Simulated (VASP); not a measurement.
# Quasiparticle energies of GaAs in VASP, part 3 of 3

Aim: the quasiparticle gap of GaAs, and what it costs to get it. The cell is of the zinc-blende type, one of the forms listed for this formula. The start is a cell from a database of measured crystal structures.

VASP 6.6.1, plane waves and PAW; the level of theory is named at each step.

So far, quasiparticle gap on the mesh (eV): step 4 (G0W0, ENCUTGW 100, bands in the sums 104) 1.40; step 6 (G0W0, ENCUTGW 140, bands in the sums 176) 1.40. Also gap on the k-mesh (eV): step 3 (empty bands) 0.506.

**7. Empty bands**

This step: PBE; plane waves and PAW (Ga_d_GW, As_GW) (VASP 6.6.1).

The empty bands are made again, for the run that follows.

The input, INCAR:

```
SYSTEM = GaAs
PREC = Accurate
ENCUT = 430
ISMEAR = 0
SIGMA = 0.01
LREAL = .FALSE.
GGA = PE
NBANDS = 248
ALGO = Exact
NELM = 1
LWAVE = .TRUE.
LCHARG = .FALSE.
LOPTICS = .TRUE.
NEDOS = 1000
CSHIFT = 0.1
```

The input, POSCAR:

```
GaAs
1.0
    0.0000000000      2.8268500000      2.8268500000
    2.8268500000      0.0000000000      2.8268500000
    2.8268500000      2.8268500000      0.0000000000
Ga As
1 1
Direct
    0.0000000000      0.0000000000      0.0000000000
    0.2500000000      0.2500000000      0.2500000000
```

The input, KPOINTS:

```
Automatic mesh
0
Gamma
6 6 6
0 0 0
```

PAW data sets: Ga_d_GW and As_GW (PBE family, release 64).

On the command line:

```
$ mpirun -np 8 vasp_std
```

Output:

```text
[banner, memory and clock lines left out]
running    8 mpi-ranks, on    1 nodes
[...]
[... a notice as in an earlier step ...]

 LDA part: xc-table for (Slater+PW92), standard interpolation
 found WAVECAR, reading the header
  number of bands has changed, file:    15 present:   248
  trying to continue reading WAVECAR, but it might fail
 POSCAR, INCAR and KPOINTS ok, starting setup
[...]
reading WAVECAR
 random initialization beyond band           15
 the WAVECAR file was read successfully
 initial charge from wavefunction
 entering main loop
       N       E                     dE             d eps       ncg     rms          rms(c)
DIA:   1    -0.821581417895E+01   -0.82158E+01    0.00000E+00     0   0.000E+00
   1 F= -.82158142E+01 E0= -.82158142E+01  d E =-.257351E-78
 writing wavefunctions
 optical routines
 imaginary and real dielectric function
 recalculating local potential from charge density
 direction            1
 direction            2
 direction            3
```

Elapsed: 9.6 s, on 8 MPI ranks of AMD EPYC 7R43, shared host; peak memory 1.1 GiB.

Parts of OUTCAR (step 7):

```text
  Total        0.9427215      0.9427215      0.9427215      0.0000000      0.0000000      0.0000000
  in kB       33.4314893     33.4314893     33.4314893      0.0000000      0.0000000      0.0000000
  external PRESSURE =      33.4314893 kB  Pullay stress =       0.0000000 kB

 POSITION                                       TOTAL-FORCE (eV/Angst)
 -----------------------------------------------------------------------------------
      0.00000      0.00000      0.00000         0.000000      0.000000      0.000000
      1.41342      1.41342      1.41342        -0.000000     -0.000000     -0.000000
 -----------------------------------------------------------------------------------
    total drift:                                0.000015      0.000015      0.000015

  FREE ENERGIE OF THE ION-ELECTRON SYSTEM (eV)
  ---------------------------------------------------
  free  energy   TOTEN  =        -8.2158141790 eV

  energy  without entropy=       -8.2158141790  energy(sigma->0) =       -8.21581418

[... 1 part as in an earlier step ...]

[... 2 further parts left out ...]
[key lines of the parts left out:]
E-fermi :   3.9873
```

WAVECAR now holds 248 bands for 18 electrons.

**8. G0W0, ENCUTGW 180, bands in the sums 248**

This step: G0W0 on PBE; plane waves and PAW (Ga_d_GW, As_GW) (VASP 6.6.1).

ENCUTGW rises to 180 eV and the bands with it, to about the number of plane waves under that cutoff.

The input, INCAR:

```
SYSTEM = GaAs
PREC = Accurate
ENCUT = 430
ISMEAR = 0
SIGMA = 0.01
LREAL = .FALSE.
GGA = PE
NBANDS = 248
ALGO = EVGW0
NELMGW = 1
ENCUTGW = 180
NOMEGA = 48
PRECFOCK = Fast
NBANDSGW = 24
LWAVE = .FALSE.
LCHARG = .FALSE.
```

POSCAR is that of step 7.

KPOINTS is that of step 7.

On the command line:

```
$ mpirun -np 8 vasp_std
```

Output:

```text
[banner, memory and clock lines left out]
running    8 mpi-ranks, on    1 nodes
[...]
[... a notice as in an earlier step ...]

|                                                                             |
|           W    W    AA    RRRRR   N    N  II  N    N   GGGG   !!!           |
|           W    W   A  A   R    R  NN   N  II  NN   N  G    G  !!!           |
|           W    W  A    A  R    R  N N  N  II  N N  N  G       !!!           |
|           W WW W  AAAAAA  RRRRR   N  N N  II  N  N N  G  GGG   !            |
|           WW  WW  A    A  R   R   N   NN  II  N   NN  G    G                |
|           W    W  A    A  R    R  N    N  II  N    N   GGGG   !!!           |
|                                                                             |
|     The default for ENCUTGWSOFT is different in this version of VASP.       |
|     please manually set ENCUTGWSOFT =180 in the INCAR file.                 |
|                                                                             |

[...]
total number of BLAS operations      12378.20 Gflops
NQ=  12   -0.3333    0.3333    0.0000,
|.........|.........|.........|.........|.........|.........|.........|.........
 performed      27428000 updates of chi_q(r,r)
 total number of BLAS operations      13623.37 Gflops
NQ=  13    0.5000    0.5000    0.0000,
|.........|.........|.........|.........|.........|.........|.........|.........
 performed      28904000 updates of chi_q(r,r)
 total number of BLAS operations      14385.60 Gflops
NQ=  14    0.5000    0.3333    0.1667,
|.........|.........|.........|.........|.........|.........|.........|.........
 performed      32214000 updates of chi_q(r,r)
 total number of BLAS operations      16027.40 Gflops
NQ=  15   -0.3333    0.3333    0.1667,
|.........|.........|.........|.........|.........|.........|.........|.........
 performed      35333000 updates of chi_q(r,r)
 total number of BLAS operations      17513.21 Gflops
NQ=  16   -0.3333    0.5000    0.1667,
|.........|.........|.........|.........|.........|.........|.........|.........
 performed      37916000 updates of chi_q(r,r)
 total number of BLAS operations      18743.89 Gflops
 resolving degeneracies of screened two electron integrals

 calculate QP shifts <psi_nk| G(iteration)W_0 |psi_nk>: iteration 1
 entering main loop
[key lines of the parts left out:]
E-fermi :   4.1093
```

Elapsed: 6.5 min, on 8 MPI ranks; peak memory 2.9 GiB.

From OUTCAR (step 8):

```text
 QP shifts <psi_nk| G(iteration)W_0 |psi_nk>: iteration 1
 for sc-GW calculations column KS-energies equals QP-energies in previous step
 and V_xc(KS)=  KS-energies - (<T + V_ion + V_H > + <T+V_H+V_ion>^1  + <V_x>^1)
 k-point   1 :       0.0000    0.0000    0.0000
  band No.  KS-energies  QP-energies   sigma(KS)   V_xc(KS)     V^pw_x(r,r')   Z            occupation Imag(sigma)
    ...
      6      -8.8725      -9.3499     -11.8962     -11.1370     -18.1143       0.6288       2.0000       0.5324
      7       3.8563       3.2896     -12.5957     -11.8420     -13.3788       0.7519       2.0000      -0.1731
      8       3.8563       3.2896     -12.5957     -11.8420     -13.3788       0.7519       2.0000      -0.1731
      9       3.8563       3.2896     -12.5957     -11.8420     -13.3788       0.7519       2.0000      -0.1731
     10       4.3623       4.6462     -11.1164     -11.4873      -7.5098       0.7652       0.0000      -0.4577
     11       7.5756       7.5297     -10.0704     -10.0096      -5.6704       0.7550       0.0000      -0.2977
     12       7.5756       7.5297     -10.0704     -10.0096      -5.6704       0.7550       0.0000      -0.2977
     13       7.5756       7.5297     -10.0704     -10.0096      -5.6704       0.7550       0.0000      -0.2977
    ...

[... 1 part as in an earlier step ...]

[... 2 further parts left out ...]
[key lines of the parts left out:]
E-fermi :   4.1093
```

The gap is now 1.357 eV, -40 meV against the GW run before. Spin-orbit coupling is left out. VASP warns that the automatic setting of its frequency mesh failed and advises more k points, so the value is in doubt.

**9. Empty bands**

This step: PBE; plane waves and PAW (Ga_d_GW, As_GW) (VASP 6.6.1).

The empty bands are made again, for the run that follows.

The input, INCAR:

```
SYSTEM = GaAs
PREC = Accurate
ENCUT = 430
ISMEAR = 0
SIGMA = 0.01
LREAL = .FALSE.
GGA = PE
NBANDS = 336
ALGO = Exact
NELM = 1
LWAVE = .TRUE.
LCHARG = .FALSE.
LOPTICS = .TRUE.
NEDOS = 1000
CSHIFT = 0.1
```

POSCAR is that of step 8.

KPOINTS is that of step 8.

On the command line:

```
$ mpirun -np 8 vasp_std
```

Output:

```text
[banner, memory and clock lines left out]
running    8 mpi-ranks, on    1 nodes
[...]
[... a notice as in an earlier step ...]

 LDA part: xc-table for (Slater+PW92), standard interpolation
 found WAVECAR, reading the header
  number of bands has changed, file:    15 present:   336
  trying to continue reading WAVECAR, but it might fail
 POSCAR, INCAR and KPOINTS ok, starting setup
[...]
reading WAVECAR
 random initialization beyond band           15
 the WAVECAR file was read successfully
 initial charge from wavefunction
 entering main loop
       N       E                     dE             d eps       ncg     rms          rms(c)
DIA:   1    -0.821581417892E+01   -0.82158E+01    0.00000E+00     0   0.000E+00
   1 F= -.82158142E+01 E0= -.82158142E+01  d E =-.200075E-25
 writing wavefunctions
 optical routines
 imaginary and real dielectric function
 recalculating local potential from charge density
 direction            1
 direction            2
 direction            3
```

Run time: 9.2 s. Hardware: 8 MPI ranks; peak memory 1 GiB.

From OUTCAR (step 9):

```text
[... 5 parts as in an earlier step ...]

[... 2 further parts left out ...]
[key lines of the parts left out:]
E-fermi :   3.9268
```

WAVECAR now holds 336 bands for 18 electrons.

**10. G0W0, ENCUTGW 220, bands in the sums 336**

This step: G0W0 on PBE; plane waves and PAW (Ga_d_GW, As_GW) (VASP 6.6.1).

ENCUTGW rises to 220 eV and the bands with it, to about the number of plane waves under that cutoff.

The input, INCAR:

```
SYSTEM = GaAs
PREC = Accurate
ENCUT = 430
ISMEAR = 0
SIGMA = 0.01
LREAL = .FALSE.
GGA = PE
NBANDS = 336
ALGO = EVGW0
NELMGW = 1
ENCUTGW = 220
NOMEGA = 48
PRECFOCK = Fast
NBANDSGW = 24
LWAVE = .FALSE.
LCHARG = .FALSE.
```

POSCAR is that of step 9.

KPOINTS is that of step 9.

On the command line:

```
$ mpirun -np 8 vasp_std
```

Output:

```text
[banner, memory and clock lines left out]
running    8 mpi-ranks, on    1 nodes
[...]
[... a notice as in an earlier step ...]

|                                                                             |
|           W    W    AA    RRRRR   N    N  II  N    N   GGGG   !!!           |
|           W    W   A  A   R    R  NN   N  II  NN   N  G    G  !!!           |
|           W    W  A    A  R    R  N N  N  II  N N  N  G       !!!           |
|           W WW W  AAAAAA  RRRRR   N  N N  II  N  N N  G  GGG   !            |
|           WW  WW  A    A  R   R   N   NN  II  N   NN  G    G                |
|           W    W  A    A  R    R  N    N  II  N    N   GGGG   !!!           |
|                                                                             |
|     The default for ENCUTGWSOFT is different in this version of VASP.       |
|     please manually set ENCUTGWSOFT =220 in the INCAR file.                 |
|                                                                             |

[...]
total number of BLAS operations      30137.05 Gflops
NQ=  12   -0.3333    0.3333    0.0000,
|.........|.........|.........|.........|.........|.........|.........|.........
 performed      37318000 updates of chi_q(r,r)
 total number of BLAS operations      33505.65 Gflops
NQ=  13    0.5000    0.5000    0.0000,
|.........|.........|.........|.........|.........|.........|.........|.........
 performed      39331000 updates of chi_q(r,r)
 total number of BLAS operations      35389.48 Gflops
NQ=  14    0.5000    0.3333    0.1667,
|.........|.........|.........|.........|.........|.........|.........|.........
 performed      43827000 updates of chi_q(r,r)
 total number of BLAS operations      39354.88 Gflops
NQ=  15   -0.3333    0.3333    0.1667,
|.........|.........|.........|.........|.........|.........|.........|.........
 performed      48065000 updates of chi_q(r,r)
 total number of BLAS operations      43137.91 Gflops
NQ=  16   -0.3333    0.5000    0.1667,
|.........|.........|.........|.........|.........|.........|.........|.........
 performed      51578000 updates of chi_q(r,r)
 total number of BLAS operations      46273.22 Gflops
 resolving degeneracies of screened two electron integrals

 calculate QP shifts <psi_nk| G(iteration)W_0 |psi_nk>: iteration 1
 entering main loop
[key lines of the parts left out:]
E-fermi :   4.1093
```

Run time: 20 min. Hardware: 8 MPI ranks; peak memory 3.8 GiB; 2.3 h of CPU time.

From OUTCAR (step 10):

```text
 QP shifts <psi_nk| G(iteration)W_0 |psi_nk>: iteration 1
 for sc-GW calculations column KS-energies equals QP-energies in previous step
 and V_xc(KS)=  KS-energies - (<T + V_ion + V_H > + <T+V_H+V_ion>^1  + <V_x>^1)
 k-point   1 :       0.0000    0.0000    0.0000
  band No.  KS-energies  QP-energies   sigma(KS)   V_xc(KS)     V^pw_x(r,r')   Z            occupation Imag(sigma)
    ...
      6      -8.8725      -9.3818     -11.9467     -11.1370     -18.1143       0.6289       2.0000       0.5472
      7       3.8563       3.2454     -12.6552     -11.8420     -13.3788       0.7512       2.0000      -0.2162
      8       3.8563       3.2454     -12.6552     -11.8420     -13.3788       0.7512       2.0000      -0.2162
      9       3.8563       3.2454     -12.6552     -11.8420     -13.3788       0.7512       2.0000      -0.2162
     10       4.3623       4.5992     -11.1777     -11.4873      -7.5098       0.7651       0.0000      -0.4002
     11       7.5756       7.4948     -10.1167     -10.0096      -5.6704       0.7547       0.0000      -0.3327
     12       7.5756       7.4948     -10.1167     -10.0096      -5.6704       0.7547       0.0000      -0.3327
     13       7.5756       7.4948     -10.1167     -10.0096      -5.6704       0.7547       0.0000      -0.3327
    ...

[... 1 part as in an earlier step ...]

[... 2 further parts left out ...]
[key lines of the parts left out:]
E-fermi :   4.1093
```

The gap is now 1.354 eV, -3 meV against the GW run before. Spin-orbit coupling is left out. VASP warns that the automatic setting of its frequency mesh failed and advises more k points, so the value is in doubt.

**11. Summary**

This step: GW series: G0W0 on PBE; plane waves and PAW (VASP 6.6.1).

Derived from the runs above.

Numbers from this step:

```
gap extrapolated to a complete basis        : 1.302 eV
direct gap extrapolated to a complete basis : 1.302 eV
```

Cost is wall time times ranks on a shared host, with the step that makes the empty bands. GW runs:

```
level  bands  ENCUTGW (eV)  NOMEGA  k mesh  starting gap (eV)  quasiparticle gap (eV)  direct gap (eV)  cost (core minutes)
 G0W0    104           100      48   6x6x6              0.506                   1.405            1.405                19.63
 G0W0    176           140      48   6x6x6              0.506                   1.396            1.396                34.61
 G0W0    248           180      48   6x6x6              0.506                   1.357            1.357                53.16
 G0W0    336           220      48   6x6x6              0.506                   1.354            1.354                162.2
```

**12. Results**

```
G0W0 on PBE, 336 bands, ENCUTGW 220 eV, NOMEGA 48, mesh 6×6×6 : 0.506 → 1.354 eV
G0W0 on PBE, 104 bands, ENCUTGW 100 eV, NOMEGA 48, mesh 6×6×6 : 0.506 → 1.405 eV
gap at a complete basis (linear in ENCUTGW^-3/2)              : 1.30 eV
```

G0W0 gives a quasiparticle gap of 1.354 eV on the mesh, 0.85 eV over the PBE gap on the same mesh. On mesh and path the starting valence top lies at Γ and the conduction bottom at Γ, so the starting gap is direct. Both points lie on the GW mesh. The steps of the series move the gap by -8, -40, -3 meV; the last costs 3.1 times the one before. The last step lies within a tolerance of 30 meV, picked for this account, and the last two together move the gap by -43 meV. Extrapolated from the last three points to a complete basis, the gap is 1.30 eV, -51 meV from the dearest run. The extrapolation removes the error of the response basis alone, at this mesh, ENCUT and data set. The orbitals give an independent-particle dielectric component as large as 54 on this mesh, where the few k points at the small direct gap weigh too much; the screening isn't converged. In Ga_d_GW the d shell is in the valence without all the semicore s and p states of the same shell; those stay frozen in the core, and how far that moves the GW gap wasn't tested here. Spin-orbit coupling is left out; with Ga and As in the cell it can split or shift band edges, by an amount that depends on which atoms form them and isn't tested here. The given cell is kept, although it stands at +3.3 GPa at PBE and ENCUT = 430 eV, which holds the mismatch of the given cell with this functional and any basis-set error. VASP warned that the automatic setting of its frequency mesh failed, and advised more k points, in all GW runs. Those values are in doubt. Not tabulated here, as repeats of values shown or as unfit to read for their mesh, reference level or band range: eps2 curves (empty bands); eps1 curves and static values (empty bands); gaps (empty bands).

Comparison with the measured values:

```
                  quantity  measured              PBE      G0W0 on PBE
band gap (direct gap) (eV)     1.412  0.51 (-0.91 eV)  1.35 (-0.06 eV)
```

Measured values from arxiv:0805.2212 (2008).

Verdict: The band gap is off by -0.06 eV at G0W0 on PBE: good agreement. Zero-point and thermal motion shift the measured gap. No cell relaxation is part of this session.

**Does the coarse frequency grid matter?**

The main run discussed here is from an earlier part, so its input isn't shown above.

One thing was left open. The log of the run of G0W0 on PBE for GaAs with 176 bands and a gap of 1.396 eV says:

```text
 -----------------------------------------------------------------------------
|                                                                             |
|           W    W    AA    RRRRR   N    N  II  N    N   GGGG   !!!           |
|           W    W   A  A   R    R  NN   N  II  NN   N  G    G  !!!           |
|           W    W  A    A  R    R  N N  N  II  N N  N  G       !!!           |
|           W WW W  AAAAAA  RRRRR   N  N N  II  N  N N  G  GGG   !            |
|           WW  WW  A    A  R   R   N   NN  II  N   NN  G    G                |
|           W    W  A    A  R    R  N    N  II  N    N   GGGG   !!!           |
|                                                                             |
|     Automatic setting of frequency mesh for GW failed. Frequency mesh       |
|     properly not suitable for determining QP energies. Consider             |
|     increasing number of kpoints.                                           |
|                                                                             |
 -----------------------------------------------------------------------------
```

NOMEGA = 48 has to cover frequencies up to 165 eV, and near 10 eV its points are 0.76 eV apart. Its first step, 0.25 eV, is too large beside a starting gap of 0.51 eV. The warning suggests more k points, but the grid itself can be refined on the same mesh. Unless CSHIFT is set, fewer frequencies also mean a wider broadening of the response, and a wide broadening shifts the quasiparticle levels.

The cure is more frequencies, with the end of the grid's dense part (OMEGAMAX) set by hand. CSHIFT is fixed as well, or the broadening would change with every grid. After a fresh ground state and empty bands, the GW step runs with these changes:

```diff
-NOMEGA = 48
+NOMEGA = 384
+MAXMEM = 1400
+OMEGAMAX = 30
+CSHIFT = 0.2
```

MAXMEM only caps each rank's memory. Started by `mpirun -np 8 vasp_std`, it gives these band edges in OUTCAR:

```text
 k-point   1 :       0.0000    0.0000    0.0000
  band No.  KS-energies  QP-energies   sigma(KS)   V_xc(KS)     V^pw_x(r,r')   Z            occupation Imag(sigma)
    ...
      9       3.8563       3.3879     -12.4651     -11.8420     -13.3788       0.7517       2.0000       0.0142
     10       4.3623       4.7574     -10.9680     -11.4873      -7.5098       0.7609       0.0000      -0.0630
```

The series that tests it:

| run | NOMEGA | OMEGAMAX (eV) | CSHIFT (eV) | spacing near 10 eV (eV) | grid warning | gap (eV) | wall time |
| --- | --- | --- | --- | --- | --- | --- | --- |
| first run | 48 | default | default | 0.76 | yes | 1.396 | 4.2 min |
| the same again | 48 | default | default | 0.76 | yes | 1.396 | 2.7 min |
| test | 192 | 30 | 0.4 | 0.19 | no | 1.409 | 3 min |
| test | 192 | 30 | 0.2 | 0.19 | no | 1.371 | 4.7 min |
| rerun | 384 | 30 | 0.2 | 0.15 | no | 1.369 | 5.6 min |
| test | 384 | 30 | 0.1 | 0.15 | no | 1.354 | 5.3 min |

Doubling the grid from 192 to 384 points moves the gap by 2 meV, and the warning is gone. Halving the broadening from 0.4 to 0.2 eV moves it by 38 meV, and halving it again by 15 meV. That leaves about 0.04 eV of doubt from the frequency integration. The first run was on 8 MPI ranks of AMD EPYC 7R43 (Zen 3), shared host. The new runs used another build of VASP 6.6.1, on 8 MPI ranks of AMD EPYC (Zen 4) in a virtual machine, shared host.

Each of these GW runs was repeated in this way:

| run | first gap (eV) | rerun (eV) | change (eV) | NOMEGA | last doubling (eV) | wall time, on various hosts |
| --- | --- | --- | --- | --- | --- | --- |
| G0W0 on PBE, 104 bands, ENCUTGW 100 eV | 1.405 | 1.384 | -0.021 | 48 → 384 | -0.002 | 2.3 min (8 ranks) → 1.8 min (8 ranks) |
| G0W0 on PBE, 176 bands, ENCUTGW 140 eV | 1.396 | 1.369 | -0.027 | 48 → 384 | -0.002 | 4.2 min (8 ranks) → 5.6 min (8 ranks) |
| G0W0 on PBE, 248 bands, ENCUTGW 180 eV (step 8) | 1.357 | 1.344 | -0.013 | 48 → 384 | -0.001 | 6.5 min (8 ranks) → 3.5 min (16 ranks) |
| G0W0 on PBE, 336 bands, ENCUTGW 220 eV (step 10) | 1.354 | 1.330 | -0.023 | 48 → 384 | -0.001 | 20 min (8 ranks) → 10 min (16 ranks) |

The largest change is 0.027 eV, so the coarse grid happened to matter little for the gaps themselves, which only the reruns could show. Differences between these gaps change by up to 0.014 eV. The reruns keep the bands, response cutoff and k mesh of the first, so they say nothing about convergence in those.

[Lines on the potential files, build, host, timing and source positions are cut from VASP's logs without a mark.]

[Logs are printed without paths, hosts, clocks, repeated set-up lines and the standing remarks that a program may print on its own settings, such as how far it seeks lower states.]

[Hosts, paths, dates, database ids (printed as entryN), source tags and the programs' standing remarks are cut or masked in the printed files.]

[Pressures printed for these runs are not shown converged in the cutoff: they can be off by several GPa and have the wrong sign.]

[In band tables of VASP the shares of atoms and orbitals are scaled to a sum of 1 inside the atoms' spheres.]
